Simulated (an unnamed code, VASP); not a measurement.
## Cross-check of BP between VASP and the unnamed code

One calculation is typed for both programs; each brings its own data sets. How far apart do they land? The cell is taken from a series of runs on this material, whose earlier steps may have relaxed, scaled, displaced or heated it; both programs get it as it stands.

Method: plane waves, with VASP 6.6.1 beside it; LDA, in the unnamed code.

### 1. Starting point

The cell holds 2 atoms: 1 B and 1 P. Cell: a = 3.084 Å, b = 3.156 Å, c = 23.800 Å, α = 90.0°, β = 90.0°, γ = 119.3°. Vacuum lies along c.

### 2. The unnamed code: zone-centre phonons, LDA

The unnamed code runs on its PAW soft_1 files.

Second derivatives magnify differences that forces hide, and they need a tight electronic threshold.

Contents of input.yaml:

```yaml
crystal:
  lattice:
    - [3.0837028154, 0.0, 0.0]
    - [-1.5418514077, 2.753159769, 0.0]
    - [0.0, 0.0, 23.8]
  atoms:
    - { symbol: B, position: [0.3347731898, 0.6695463795, 0.4201680672] }
    - { symbol: P, position: [0.6652268102, 0.3304536205, 0.4201680672] }
  periodic: [true, true, false]
kpoints:
  mp_grid: { grid: [12, 12, 1] }
hamiltonian:
  xc: lda
  pseudopotentials: { kind: paw, paw: { folder: soft_1 }, xc_functional: pbe }
scf:
  occupations: { method: fixed }
output:
  eigenvalues: true
phonons:
  method: dfpt
```

Command:

```console
> dft run input.yaml --threads 4 --pin off --max-ram 16384MiB --backend cpu --events-out ev --progress --plain --runs-dir out
```

Numbers of over 12 decimals in the logs are rounded to 6 here.

What it wrote:

```text
Warning: crystal.symmetry: narrowed to the stabiliser of the run's FFT grids — unitary ops 4 → 2. A phonons.method: dfpt run fills in the rows of the dynamical matrix that it does not solve by its symmetry operations, which is exact only for operations that map its FFT grids onto themselves: filled in by any other, the frequencies could depend on the order in which like atoms are typed, or, by more than the grids' own error, on where the crystal sits among the grids' points. Excluded: 2 operations. The run can therefore solve more perturbations, solve them on more k-points, or both, and cost more. [rest of the remark cut]
Engine: dft, aarch64-unknown-linux-gnu
Pseudopotentials: kind: paw
Pseudopotential: B, paw, valence charge 3, recommended cutoff 420 eV (normal), soft_1/B.paw
Pseudopotential: P, paw, valence charge 5, recommended cutoff 420 eV (normal), soft_1/P.paw
Functional definition: SPW92
  exchange = slater_x
  correlation = pw_c
Crystal: 2 atoms, lattice volume = 202.060 Å³
Basis set: ecut = 420 eV, 3935 PW (Γ), exchange–correlation on 48×48×320 points (8 copies of the dense FFT grid, shifted against one another)
Bands: 8, of which v1, the nominal top of the filled ones, is band 4 counted from 1 (3 counted from 0)
Symmetry: 4 space group operations
k-points: 43 of 144 (irreducible under 2 space group operations, time reversal used)
Non-local potential: B, projectors of the file, l = 0: 2, l = 1: 2, l = 2: 1
Non-local potential: P, projectors of the file, l = 0: 2, l = 1: 2, l = 2: 1
PAW form: soft (Blöchl's): semilocal exchange-correlation on the pseudo side does not see the compensation charge
PAW frozen core: B, regenerated for the run's functional, and the local potential with it (the file was generated under x = pbe(κ = 0.804, μ = 0.219515), c = pbe(β = 0.066725))
PAW frozen core: P, regenerated for the run's functional, and the local potential with it (the file was generated under x = pbe(κ = 0.804, μ = 0.219515), c = pbe(β = 0.066725))
PAW one-centre angular grid: B, 110 points (default); XC on 64 Gauss nodes
PAW one-centre angular grid: P, 110 points (default); XC on 64 Gauss nodes
Initial density: superposition of atomic densities (neutral atoms: chi_scale 0, normalization atom)
Initial wavefunctions: pseudopotential atomic-orbital guess
Functional: x = slater, c = lda
SCF iter   1: F=—  HF=-876.695026 eV  |F-HF|=—  |Δ(HF+E_count)|=         —  Δρ=3.57e-2  dr2=3.21e0  ethr=3.10e-3  ⟨swp⟩=8.1  Hψ=3273  notcnv=0  defer=79
preconditioner: auto → none  [insulator: Δε(μ)=0.273 eV  Ē_g=12.405 eV  n_scr=12 (ndim 8)  ℏωp=7.4 eV  f_vac=0.770  ε∞_Penn≈1.4]
SCF iter   2: F=—  HF=-875.656898 eV  |F-HF|=—  |Δ(HF+E_count)|=    1.04e0  Δρ=1.35e-2  dr2=3.38e-1  ethr=3.10e-3  ⟨swp⟩=5.2  Hψ=1381  notcnv=0  defer=82
SCF iter   3: F=—  HF=-875.555603 eV  |F-HF|=—  |Δ(HF+E_count)|=   1.01e-1  Δρ=5.02e-3  dr2=2.89e-2  ethr=3.10e-3  ⟨swp⟩=2.5  Hψ=863  notcnv=0  defer=78
SCF iter   4: F=—  HF=-875.548580 eV  |F-HF|=—  |Δ(HF+E_count)|=   7.02e-3  Δρ=2.16e-3  dr2=5.76e-3  ethr=3.61e-4  ⟨swp⟩=2.4  Hψ=565  notcnv=0  defer=83
SCF iter   5: F=—  HF=-875.547328 eV  |F-HF|=—  |Δ(HF+E_count)|=   1.25e-3  Δρ=2.83e-4  dr2=7.63e-5  ethr=7.20e-5  ⟨swp⟩=2.6  Hψ=629  notcnv=0  defer=85
SCF iter   6: F=—  HF=-875.547296 eV  |F-HF|=—  |Δ(HF+E_count)|=   3.20e-5  Δρ=8.68e-5  dr2=1.34e-5  ethr=9.54e-7  ⟨swp⟩=3.2  Hψ=730  notcnv=0  defer=85
SCF iter   7: F=—  HF=-875.547291 eV  |F-HF|=—  |Δ(HF+E_count)|=   4.42e-6  Δρ=8.86e-6  dr2=1.79e-7  ethr=1.68e-7  ⟨swp⟩=2.6  Hψ=545  notcnv=0  defer=85
SCF iter   8: F=—  HF=-875.547290 eV  |F-HF|=—  |Δ(HF+E_count)|=   1.57e-6  Δρ=1.21e-6  dr2=3.24e-9  ethr=2.24e-9  ⟨swp⟩=3.4  Hψ=671  notcnv=0  defer=83
SCF iter   9: F=—  HF=-875.547290 eV  |F-HF|=—  |Δ(HF+E_count)|=  8.65e-10  Δρ=2.38e-7  dr2=1.13e-10  ethr=4.05e-11  ⟨swp⟩=3.4  Hψ=652  notcnv=0  defer=83
SCF iter  10: F=-875.547290 eV  HF=-875.547290 eV  |F-HF|=6.14e-12  |Δ(HF+E_count)|=  1.40e-11  Δρ=7.45e-8  dr2=1.27e-11  ethr=1.25e-12  ⟨swp⟩=18.8  Hψ=4188  notcnv=0
SCF 1 converged in 10 iterations: F = -875.547290 eV  dr2 = 1.27e-11
  greatest PAW one-centre occupation: 0.770 electrons in one spin orbital (limit 2), on the P atom at site 1 (counted from 0), in its partial waves of l = 0
DFPT response loops at Γ: preconditioner auto → none (the input reference at scf.mixing.eps_inf says where Resta's filter doesn't serve); β = 0.50; Broyden in place of MSR1
SCF converged after 10 iterations
Free energy (F): -875.547290 eV
Harris-Foulkes:  -875.547290 eV  (|F-HF|=6.14e-12)
Internal energy: -875.547290 eV  (E = F + TS)
E sigma→0 (E₀):  -875.547290 eV
Fermi energy:    -5.190834 eV
--- Per-component energies (eV) ---
  E_band       = -91.037334
  E_kinetic    = 120.892354
  E_local      = -3708.720535  (includes V_loc(G=0)·N_el)
  E_nonlocal   = 42.958259
  E_hartree    = 1782.642617
  E_xc         = -104.989369
  E_vxc        = -99.892425  (∫ρ·V_xc dr)
  E_paw        = -601.716936  (= ΣΔE_a)
  E_vpaw       = -11.560292  (= ΣTr[D̂ρ^β])
  E_aug_tail   = 0.000008  (compensation charges beyond the density's cutoff)
  E_ewald      = 1593.223126
  E_core_change = 0.163186  (= ΣΔE_core)
  E_smearing   = -0.000000  (= −TS)
  E_closure    = -0.000000  (closes the sum)
  Σ components = -875.547290   (vs F -875.547290, Δ=0.00e0)
--- Band table (eV; the first three rows and the last of 43) ---
  k-point 0: bands = ["-19.2352", "-9.7148", "-7.0232", "-6.6357", "-1.6023 (-1.6023°)", "-0.5697 (-0.5697°)", "-0.2516", "-0.2384"]
  k-point 1: bands = ["-19.1281", "-9.5963", "-7.5651", "-6.8415", "-1.4801 (-1.4801°)", "-0.5717 (-0.5717°)", "-0.1174", "0.1946"]
  k-point 2: bands = ["-18.8097", "-9.2436", "-8.8456", "-7.3174", "-1.1524 (-1.1524°)", "-0.7108 (-0.7109°)", "0.2807", "0.9856"]
  k-point 42: bands = ["-16.3975", "-12.5137", "-10.8657", "-6.5533", "-2.9496", "0.8727", "1.8462", "1.9196"]
  ° read free of the cell's end (the report's vacuum.weakly_bound_levels)
--- Phonons (Γ-DFPT): 6 representative perturbations + reference, on 43 of 144 k-points (Σ response iterations 22) ---
  ASR residual: 1.399e-4 → 0.000e0 eV/Å²; symmetrization residual: 7.075e-7 eV/Å²
  The last average, over the group as it would stand without the narrowing to the FFT grids, took up to 3.116e-8 eV/Å² of the zone centre's force constants
  ASR residual per site (eV/Å²): 1.40e-4 6.57e-5
  Γ frequencies (cm⁻¹): 0.00 0.00 0.00 298.79 1031.97 1041.39
  non-analytic LO–TO correction: not included (Born effective charges unavailable; polar crystals: no LO–TO splitting at Γ)
```

It took 11 s on 4 threads of Arm Neoverse V1, shared host; peak memory 0.55 GiB.

(Continued in part 2 of 2.)

[Lines on the potential files, build, host, timing and source positions are cut from VASP's logs without a mark.]

[Logs are printed without paths, hosts, clocks, repeated set-up lines and the standing remarks that a program may print on its own settings, such as how far it seeks lower states.]

[Hosts, paths, dates, database ids (printed as entryN), source tags and the programs' standing remarks are cut or masked in the printed files.]

[VASP runs that did not converge can be left out without a line of their own.]
